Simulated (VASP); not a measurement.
**PtSe2 (Sudovikovite): convergence with the k-mesh and PAW data sets**

How sensitive are energy, pressure and forces of PtSe2 (Sudovikovite) to the k-mesh and PAW data sets? The series runs use PBEsol. The k-mesh tried: 2 2 2; 3 3 2; 4 4 3; 5 5 3; 6 6 4; 8 8 5; 10 10 7; 13 13 8. The PAW data sets tried: minimal 64: Pt Se; recommended 54: Pt Se; semicore 64: Pt_pv Se; gw 64: Pt_sv_GW Se_GW. The start is a cell from a database of measured crystal structures.

Calculated with VASP 6.6.1; PBEsol; plane waves and PAW (Pt, Se), in the first sound run; inputs show where later runs differ.

The database entry behind the starting cell has ideal inner coordinates that were not refined, so it need not match the best structure at ambient conditions.

### Step 1. Set-up

Symmetry: P-3m1, No. 164, trigonal system. The conventional cell has a = 3.724 Å, b = 3.724 Å, c = 5.062 Å, α = 90.00°, β = 90.00°, γ = 120.00°. Nearest to Pt lie 6 Se at 2.49 Å. Nearest to Se lie 3 Pt at 2.49 Å. Farther neighbours and most contacts between anions are not listed.

### Step 2. K-mesh: 2 2 2

The sum over the zone converges with the mesh, fast for insulators and slowly for metals. PBEsol restores the gradient expansion of exchange and is tuned for the cells of solids.

The input, INCAR:

```
SYSTEM = PtSe2
PREC = Accurate
ENCUT = 400
EDIFF = 1E-06
NELM = 100
ISMEAR = -1
SIGMA = 0.05
LREAL = .FALSE.
ALGO = Normal
GGA = PS
NBANDS = 17
LASPH = .TRUE.
LORBIT = 11
LWAVE = .FALSE.
LCHARG = .FALSE.
NCORE = 4
ISIF = 2
```

The input, POSCAR:

```
PtSe2
1.0
    3.7240000000      0.0000000000      0.0000000000
   -1.8620000000      3.2250786037      0.0000000000
    0.0000000000      0.0000000000      5.0620000000
Pt Se
1 2
Direct
    0.0000000000      0.0000000000      0.0000000000
    0.3333333333      0.6666666667      0.2500000000
    0.6666666667      0.3333333333      0.7500000000
```

The input, KPOINTS:

```
Automatic mesh
0
Gamma
2 2 2
0 0 0
```

PAW data sets: Pt and Se (PBE family, release 64).

Launch:

```sh
$ mpirun -np 4 vasp_std
```

What it wrote:

```text
[banner, memory and clock lines left out]
running    4 mpi-ranks, on    1 nodes
 distrk:  each k-point on    4 cores,    1 groups
 distr:  one band on    4 cores,    1 groups

 POSCAR found type information on POSCAR PtSe
 POSCAR found :  2 types and       3 ions
|                                                                             |
|               ----> ADVICE to this user running VASP <----                  |
|                                                                             |
|     You enforced a specific xc type in the INCAR file but a different       |
|     [... a line on the potential file left out ...]
|     I HOPE YOU KNOW WHAT YOU ARE DOING!                                     |
|                                                                             |

 LDA part: xc-table for (Slater+PW92), standard interpolation
 POSCAR, INCAR and KPOINTS ok, starting setup
 FFT: planning ... GRIDC
 FFT: planning ... GRID_SOFT
 FFT: planning ... GRID
 WAVECAR not read
 entering main loop
       N       E                     dE             d eps       ncg     rms          rms(c)
DAV:   1     0.912597768701E+02    0.91260E+02   -0.90556E+03   144   0.920E+02
DAV:   2    -0.133618568191E+02   -0.10462E+03   -0.10168E+03   190   0.193E+02
DAV:   3    -0.171792684050E+02   -0.38174E+01   -0.38026E+01   141   0.379E+01
DAV:   4    -0.172048564321E+02   -0.25588E-01   -0.25584E-01   148   0.353E+00
DAV:   5    -0.172051494476E+02   -0.29302E-03   -0.29301E-03   157   0.380E-01    0.125E+01
DAV:   6    -0.164241881471E+02    0.78096E+00   -0.51271E+00   146   0.166E+01    0.706E+00
DAV:   7    -0.161626397711E+02    0.26155E+00   -0.89036E-01   146   0.757E+00    0.312E+00
DAV:   8    -0.161250870235E+02    0.37553E-01   -0.60440E-02   146   0.188E+00    0.101E+00
DAV:   9    -0.161230202805E+02    0.20667E-02   -0.32845E-03   139   0.386E-01    0.205E-01
DAV:  10    -0.161229569482E+02    0.63332E-04   -0.51877E-04   146   0.148E-01    0.589E-02
DAV:  11    -0.161229717739E+02   -0.14826E-04   -0.86497E-05   140   0.572E-02    0.215E-02
DAV:  12    -0.161229737279E+02   -0.19539E-05   -0.37677E-06   155   0.122E-02    0.916E-03
DAV:  13    -0.161229753820E+02   -0.16541E-05   -0.12607E-06   119   0.707E-03    0.253E-03
DAV:  14    -0.161229753175E+02    0.64453E-07   -0.16486E-07    71   0.283E-03
   1 F= -.16122975E+02 E0= -.16111562E+02  d E =-.228276E-01
```

Wall time 1.8 s (4 MPI ranks of Intel Xeon 6975P-C (Granite Rapids), shared host); peak memory 0.4 GiB; 4.6 s of CPU time.

The logs omit lines about the potential files and the build; timing stands in the text.

From OUTCAR (step 2):

```text
ion  position               nearest neighbor table
   1  0.000  0.000  0.000-   2 2.49   3 2.49   3 2.49   2 2.49   3 2.49   2 2.49
   2  0.333  0.667  0.250-   1 2.49   1 2.49   1 2.49
   3  0.667  0.333  0.750-   1 2.49   1 2.49   1 2.49

  LATTYP: Found a hexagonal cell.
 ALAT       =     3.7240000000
 C/A-ratio  =     1.3592910849

 Subroutine GETGRP returns: Found 12 space group operations
 (whereof 12 operations were pure point group operations)

The static configuration has the point symmetry D_3d.

 Found      4 irreducible k-points:

   k-points           NKPTS =      4   k-points in BZ     NKDIM =      4   number of bands    NBANDS=     17

   dimension x,y,z NGX =    24 NGY =   24 NGZ =   36
   dimension x,y,z NGXF=    48 NGYF=   48 NGZF=   72

   ENCUT  =  400.0 eV  29.40 Ry    5.42 a.u.   6.07  6.07  8.25*2*pi/ulx,y,z

   NELECT =      22.0000    total number of electrons

 k-points in reciprocal lattice and weights: Automatic mesh
   0.00000000  0.00000000  0.00000000       0.125
   0.50000000 -0.00000000  0.00000000       0.375
   0.00000000  0.00000000  0.50000000       0.125
   0.50000000 -0.00000000  0.50000000       0.375

 average (electrostatic) potential at core
       1 -68.7660       2 -52.5478       3 -52.5478

 E-fermi :   6.9161

 k-point     1 :       0.0000    0.0000    0.0000
  band No.  band energies     occupation
    ...
      7       2.2795      2.00000
      8       3.7480      2.00000
      9       5.3996      2.00000
     10       5.3996      2.00000
     11       6.8933      1.22442
     12       7.8361      0.00000
     13       7.8361      0.00000
     14       9.9160      0.00000
     15      10.5179      0.00000
     16      13.6357      0.00000
    ...

 k-point     2 :       0.5000   -0.0000    0.0000
  band No.  band energies     occupation
    ...
      7       2.6922      2.00000
      8       2.7700      2.00000
      9       2.8820      2.00000
     10       2.8915      2.00000
     11       3.3570      2.00000
     12       7.0116      0.25823
     13       8.7627      0.00000
     14      11.1279      0.00000
     15      12.1614      0.00000
     16      13.3497      0.00000
    ...

 k-point     3 :       0.0000    0.0000    0.5000
  band No.  band energies     occupation
    ...
      7       2.2484      2.00000
      8       3.4754      2.00000
      9       4.6537      2.00000
     10       4.9584      2.00000
     11       4.9584      2.00000
     12       8.6980      0.00000
     13       8.6980      0.00000
     14      11.1323      0.00000
     15      12.6986      0.00000
     16      13.1111      0.00000
    ...

  Total        0.3715686      0.3715686      0.2665847      0.0000000     -0.0000000      0.0000000
  in kB        9.7921360      9.7921360      7.0254437      0.0000000     -0.0000000      0.0000000
  external PRESSURE =       8.8699052 kB  Pullay stress =       0.0000000 kB

  energy-cutoff  :      400.00
  volume of cell :       60.80
      direct lattice vectors                 reciprocal lattice vectors
     3.724000000  0.000000000  0.000000000     0.268528464  0.155034981  0.000000000
    -1.862000000  3.225078604  0.000000000     0.000000000  0.310069962  0.000000000
     0.000000000  0.000000000  5.062000000     0.000000000  0.000000000  0.197550375

 POSITION                                       TOTAL-FORCE (eV/Angst)
 -----------------------------------------------------------------------------------
      0.00000      0.00000      0.00000         0.000000      0.000000      0.000000
     -0.00000      2.15005      1.26550         0.000000     -0.000000     -1.174836
      1.86200      1.07503      3.79650        -0.000000      0.000000      1.174836
 -----------------------------------------------------------------------------------
    total drift:                               -0.000000      0.000000      0.000000

  FREE ENERGIE OF THE ION-ELECTRON SYSTEM (eV)
  ---------------------------------------------------
  free  energy   TOTEN  =       -16.1229753175 eV

  energy  without entropy=      -16.1001477167  energy(sigma->0) =      -16.11156152

 total charge
# of ion       s       p       d       tot
------------------------------------------
    1        0.698   0.713   7.990   9.401
    2        1.482   2.256   0.068   3.805
    3        1.482   2.256   0.068   3.805
--------------------------------------------------
tot          3.662   5.224   8.126  17.011

[... 1 further part left out ...]
```

The gap is read on the k-mesh alone, so it is an upper bound where the band edges lie off the mesh. Spin-orbit coupling is off here; with elements this heavy it splits and shifts levels by tenths of an eV or more. The PAW data sets were made with PBE, which is usual practice but a small mismatch for other functionals.

Numbers from this step:

* SCF cycles: 14
* electrons: 22
* bands: 17
* irreducible k-points: 4
* symmetry operations: 12
* free energy (TOTEN): -16.12 eV
* energy at zero smearing: -16.11 eV
* Fermi energy: 6.916 eV
* pressure: 0.8870 GPa
* metallic: no
* valence top at k: 0, 0, 0
* conduction bottom at k: 0.5, 0, 0
* least direct gap at k: 0, 0, 0
* gap on the k-mesh: 0.1183 eV
* least direct gap on the k-mesh: 0.9428 eV

The series starts at -5.3705 eV an atom and 0.89 GPa, after 14 cycles in 1.8 s.

### Step 3. K-mesh: 3 3 2

Changes to INCAR since step 2:

```diff
@@ -15,3 +15,4 @@
 LCHARG = .FALSE.
-NCORE = 4
+KPAR = 2
+NCORE = 2
 ISIF = 2
```

POSCAR is that of step 2.

The input, KPOINTS:

```
Automatic mesh
0
Gamma
3 3 2
0 0 0
```

Launch:

```sh
$ mpirun -np 4 vasp_std
```

What it wrote:

```text
[banner, memory and clock lines left out]
running    4 mpi-ranks, on    1 nodes
[...]
[... a notice as in an earlier step ...]

 LDA part: xc-table for (Slater+PW92), standard interpolation
 POSCAR, INCAR and KPOINTS ok, starting setup
[...]
entering main loop
       N       E                     dE             d eps       ncg     rms          rms(c)
DAV:   1     0.817313716794E+02    0.81731E+02   -0.87635E+03   228   0.910E+02
DAV:   2    -0.132773675789E+02   -0.95009E+02   -0.92463E+02   259   0.193E+02
DAV:   3    -0.167996140490E+02   -0.35222E+01   -0.34853E+01   261   0.371E+01
DAV:   4    -0.168217864848E+02   -0.22172E-01   -0.22166E-01   235   0.320E+00
[...]
DAV:  11    -0.159787502538E+02   -0.11249E-04   -0.43961E-05   271   0.428E-02    0.301E-02
DAV:  12    -0.159787475671E+02    0.26867E-05   -0.58378E-06   225   0.191E-02    0.646E-03
DAV:  13    -0.159787470904E+02    0.47677E-06   -0.16069E-06   125   0.868E-03
   1 F= -.15978747E+02 E0= -.15972496E+02  d E =-.125032E-01
```

Elapsed: 2 s, on 4 MPI ranks; peak memory 0.49 GiB.

Parts of OUTCAR (step 3):

```text
  Total        0.8778274      0.8778274      0.4775952     -0.0000000      0.0000000      0.0000000
  in kB       23.1338336     23.1338336     12.5863086     -0.0000000      0.0000000      0.0000000
  external PRESSURE =      19.6179919 kB  Pullay stress =       0.0000000 kB

 POSITION                                       TOTAL-FORCE (eV/Angst)
 -----------------------------------------------------------------------------------
      0.00000      0.00000      0.00000        -0.000000      0.000000      0.000000
     -0.00000      2.15005      1.26550         0.000000      0.000000      0.219138
      1.86200      1.07503      3.79650        -0.000000      0.000000     -0.219138
 -----------------------------------------------------------------------------------
    total drift:                               -0.000000      0.000000      0.000000

  FREE ENERGIE OF THE ION-ELECTRON SYSTEM (eV)
  ---------------------------------------------------
  free  energy   TOTEN  =       -15.9787470904 eV

  energy  without entropy=      -15.9662439320  energy(sigma->0) =      -15.97249551

[... 1 part as in an earlier step ...]

[... 2 further parts left out ...]
[key lines of the parts left out:]
E-fermi :   6.3425
```

Against the run before the energy moves by +46.36 meV an atom and the pressure by +1.07 GPa, after 13 cycles in 2 s.

### Step 4. K-mesh: 4 4 3

Changes to INCAR since step 3:

```diff
@@ -15,4 +15,3 @@
 LCHARG = .FALSE.
-KPAR = 2
-NCORE = 2
+KPAR = 4
 ISIF = 2
```

POSCAR is that of step 3.

The input, KPOINTS:

```
Automatic mesh
0
Gamma
4 4 3
0 0 0
```

Launch:

```sh
$ mpirun -np 4 vasp_std
```

What it wrote:

```text
[banner, memory and clock lines left out]
running    4 mpi-ranks, on    1 nodes
[...]
[... a notice as in an earlier step ...]

 LDA part: xc-table for (Slater+PW92), standard interpolation
 POSCAR, INCAR and KPOINTS ok, starting setup
[...]
entering main loop
       N       E                     dE             d eps       ncg     rms          rms(c)
DAV:   1     0.904960754714E+02    0.90496E+02   -0.88447E+03   314   0.921E+02
DAV:   2    -0.129149784236E+02   -0.10341E+03   -0.10015E+03   404   0.195E+02
DAV:   3    -0.167618628775E+02   -0.38469E+01   -0.38222E+01   377   0.387E+01
DAV:   4    -0.167882367790E+02   -0.26374E-01   -0.26369E-01   366   0.344E+00
[...]
DAV:  10    -0.159497705164E+02   -0.22132E-04   -0.12180E-03   375   0.218E-01    0.336E-02
DAV:  11    -0.159497726466E+02   -0.21302E-05   -0.58514E-05   366   0.567E-02    0.250E-02
DAV:  12    -0.159497731461E+02   -0.49950E-06   -0.32117E-06   374   0.128E-02
   1 F= -.15949773E+02 E0= -.15946183E+02  d E =-.717957E-02
```

Elapsed: 2.4 s, on 4 MPI ranks; peak memory 0.55 GiB.

From OUTCAR (step 4):

```text
  Total        1.1010839      1.1010839     -0.1047173      0.0000000      0.0000000     -0.0000000
  in kB       29.0174250     29.0174250     -2.7596680      0.0000000      0.0000000     -0.0000000
  external PRESSURE =      18.4250607 kB  Pullay stress =       0.0000000 kB

 POSITION                                       TOTAL-FORCE (eV/Angst)
 -----------------------------------------------------------------------------------
      0.00000      0.00000      0.00000         0.000000      0.000000      0.000000
     -0.00000      2.15005      1.26550        -0.000000      0.000000      0.250661
      1.86200      1.07503      3.79650         0.000000     -0.000000     -0.250661
 -----------------------------------------------------------------------------------
    total drift:                               -0.000000      0.000000      0.000000

  FREE ENERGIE OF THE ION-ELECTRON SYSTEM (eV)
  ---------------------------------------------------
  free  energy   TOTEN  =       -15.9497731461 eV

  energy  without entropy=      -15.9425935735  energy(sigma->0) =      -15.94618336

[... 1 part as in an earlier step ...]

[... 2 further parts left out ...]
[key lines of the parts left out:]
E-fermi :   6.4202
```

Against the run before the energy moves by +8.77 meV an atom and the pressure by -0.12 GPa, after 12 cycles in 2.4 s.

### Step 5. K-mesh: 5 5 3

INCAR is that of step 4.

POSCAR is that of step 4.

The input, KPOINTS:

```
Automatic mesh
0
Gamma
5 5 3
0 0 0
```

Launch:

```sh
$ mpirun -np 4 vasp_std
```

What it wrote:

```text
[... set-up lines as in an earlier step ...]
 entering main loop
       N       E                     dE             d eps       ncg     rms          rms(c)
DAV:   1     0.888513873848E+02    0.88851E+02   -0.86174E+03   424   0.907E+02
DAV:   2    -0.131218687702E+02   -0.10197E+03   -0.98918E+02   526   0.197E+02
DAV:   3    -0.167439082655E+02   -0.36220E+01   -0.35990E+01   506   0.378E+01
DAV:   4    -0.167673428497E+02   -0.23435E-01   -0.23427E-01   493   0.333E+00
[...]
DAV:  10    -0.159107051812E+02   -0.51351E-04   -0.13631E-03   459   0.227E-01    0.411E-02
DAV:  11    -0.159107046337E+02    0.54756E-06   -0.53612E-05   528   0.580E-02    0.268E-02
DAV:  12    -0.159107037172E+02    0.91652E-06   -0.49572E-06   465   0.166E-02
   1 F= -.15910704E+02 E0= -.15908617E+02  d E =-.417288E-02
```

Wall time 2.4 s (4 MPI ranks); peak memory 0.56 GiB.

OUTCAR, selected parts (step 5):

```text
  Total        1.0721696      1.0721696      0.2405578      0.0000000     -0.0000000      0.0000000
  in kB       28.2554319     28.2554319      6.3395417      0.0000000     -0.0000000      0.0000000
  external PRESSURE =      20.9501351 kB  Pullay stress =       0.0000000 kB

 POSITION                                       TOTAL-FORCE (eV/Angst)
 -----------------------------------------------------------------------------------
      0.00000      0.00000      0.00000        -0.000000      0.000000      0.000000
     -0.00000      2.15005      1.26550         0.000000     -0.000000      0.265787
      1.86200      1.07503      3.79650        -0.000000      0.000000     -0.265787
 -----------------------------------------------------------------------------------
    total drift:                               -0.000000      0.000000      0.000000

  FREE ENERGIE OF THE ION-ELECTRON SYSTEM (eV)
  ---------------------------------------------------
  free  energy   TOTEN  =       -15.9107037172 eV

  energy  without entropy=      -15.9065308331  energy(sigma->0) =      -15.90861728

[... 1 part as in an earlier step ...]

[... 2 further parts left out ...]
[key lines of the parts left out:]
E-fermi :   6.5488
```

Against the run before the energy moves by +12.52 meV an atom and the pressure by +0.25 GPa, after 12 cycles in 2.4 s.

### Step 6. K-mesh: 6 6 4

INCAR is that of step 5.

POSCAR is that of step 5.

The input, KPOINTS:

```
Automatic mesh
0
Gamma
6 6 4
0 0 0
```

Launch:

```sh
$ mpirun -np 4 vasp_std
```

What it wrote:

```text
[... set-up lines as in an earlier step ...]
 entering main loop
       N       E                     dE             d eps       ncg     rms          rms(c)
DAV:   1     0.903334792637E+02    0.90333E+02   -0.87305E+03   880   0.910E+02
DAV:   2    -0.129058205086E+02   -0.10324E+03   -0.10029E+03  1011   0.197E+02
DAV:   3    -0.167286643856E+02   -0.38228E+01   -0.37998E+01   980   0.388E+01
DAV:   4    -0.167542267468E+02   -0.25562E-01   -0.25555E-01  1015   0.349E+00
[...]
DAV:  10    -0.158886261919E+02   -0.60084E-04   -0.99443E-04   978   0.207E-01    0.390E-02
DAV:  11    -0.158886213799E+02    0.48120E-05   -0.67854E-05   961   0.754E-02    0.218E-02
DAV:  12    -0.158886206464E+02    0.73350E-06   -0.58649E-06   903   0.192E-02
   1 F= -.15888621E+02 E0= -.15884715E+02  d E =-.781216E-02
```

Run time: 3 s. Hardware: 4 MPI ranks; peak memory 0.59 GiB; 9 s of CPU time.

Parts of OUTCAR (step 6):

```text
  Total        1.0290080      1.0290080      0.4551859      0.0000000      0.0000000      0.0000000
  in kB       27.1179717     27.1179717     11.9957455      0.0000000      0.0000000      0.0000000
  external PRESSURE =      22.0772296 kB  Pullay stress =       0.0000000 kB

 POSITION                                       TOTAL-FORCE (eV/Angst)
 -----------------------------------------------------------------------------------
      0.00000      0.00000      0.00000         0.000000      0.000000      0.000000
     -0.00000      2.15005      1.26550        -0.000000      0.000000      0.347332
      1.86200      1.07503      3.79650         0.000000      0.000000     -0.347332
 -----------------------------------------------------------------------------------
    total drift:                               -0.000000      0.000000      0.000000

  FREE ENERGIE OF THE ION-ELECTRON SYSTEM (eV)
  ---------------------------------------------------
  free  energy   TOTEN  =       -15.8886206464 eV

  energy  without entropy=      -15.8808084865  energy(sigma->0) =      -15.88471457

[... 1 part as in an earlier step ...]

[... 2 further parts left out ...]
[key lines of the parts left out:]
E-fermi :   6.3856
```

Against the run before the energy moves by +7.97 meV an atom and the pressure by +0.11 GPa, after 12 cycles in 3 s.

### Going back: a gap that belongs to the k points

The gap of the single point in step 2 is read on a 2×2×2 mesh. That only samples the bands. Where the band edges lie between the points the gap comes out too wide, and bands that touch or cross can seem to have a gap. VASP doesn't warn of that.

Below, "first run" is the single point in step 2. The reruns are single points on the cell at which that run ended, with a narrow smearing, on meshes that are multiples of six and so hold the zone's halves and thirds. Changes from the first run's INCAR to the rerun's:

```diff
-ISMEAR = -1
+ISMEAR = 0
-SIGMA = 0.05
+SIGMA = 0.01
```

The rerun's KPOINTS:

```
Automatic mesh
0
Gamma
18 18 12
0 0 0
```

Started by `mpirun -np 4 vasp_std`, the last run ends with:

```text
DAV:  10    -0.158848132993E+02   -0.50834E-04   -0.11528E-03 15614   0.211E-01    0.337E-02
DAV:  11    -0.158848115117E+02    0.17876E-05   -0.44437E-05 16279   0.477E-02    0.270E-02
DAV:  12    -0.158848118281E+02   -0.31646E-06   -0.62800E-06 15033   0.154E-02
   1 F= -.15884812E+02 E0= -.15884790E+02  d E =-.433365E-04
```

The runs side by side ("none" means an overlap, or a gap under 0.02 eV):

| run | k mesh | gap (eV) | wall time |
| --- | --- | --- | --- |
| first run | 2×2×2 | 0.118 | 1.8 s on 4 ranks |
| the same again | 2×2×2 | 0.118 | 2.1 s on 4 ranks |
| test | 12×12×12 | none | 36 s on 4 ranks |
| rerun | 18×18×12 | none | 1.9 min on 4 ranks |

The first run was on 4 MPI ranks of Intel Xeon 6975P-C (Granite Rapids), shared host. The later ones used another build of VASP 6.6.1, on AMD EPYC (Zen 4) in virtual machines on shared hosts.

The gap of 0.118 eV came from the sampling. With PBEsol, this cell of PtSe2 has none above 0.02 eV: its bands overlap, touch or nearly touch, so at this level it is a metal or semimetal for practical purposes. Where the text above gives it a gap or calls it not metallic, that holds for the sampled points alone. Any other gap in this study is an upper bound in the same way, and wasn't redone in this section.

(Part 1 of 2 ends here.)

[Lines on the potential files, build, host, timing and source positions are cut from VASP's logs without a mark.]

[Logs are printed without paths, hosts, clocks, repeated set-up lines and the standing remarks that a program may print on its own settings, such as how far it seeks lower states.]

[Hosts, paths, dates, database ids (printed as entryN), source tags and the programs' standing remarks are cut or masked in the printed files.]

[In band tables of VASP the shares of atoms and orbitals are scaled to a sum of 1 inside the atoms' spheres.]
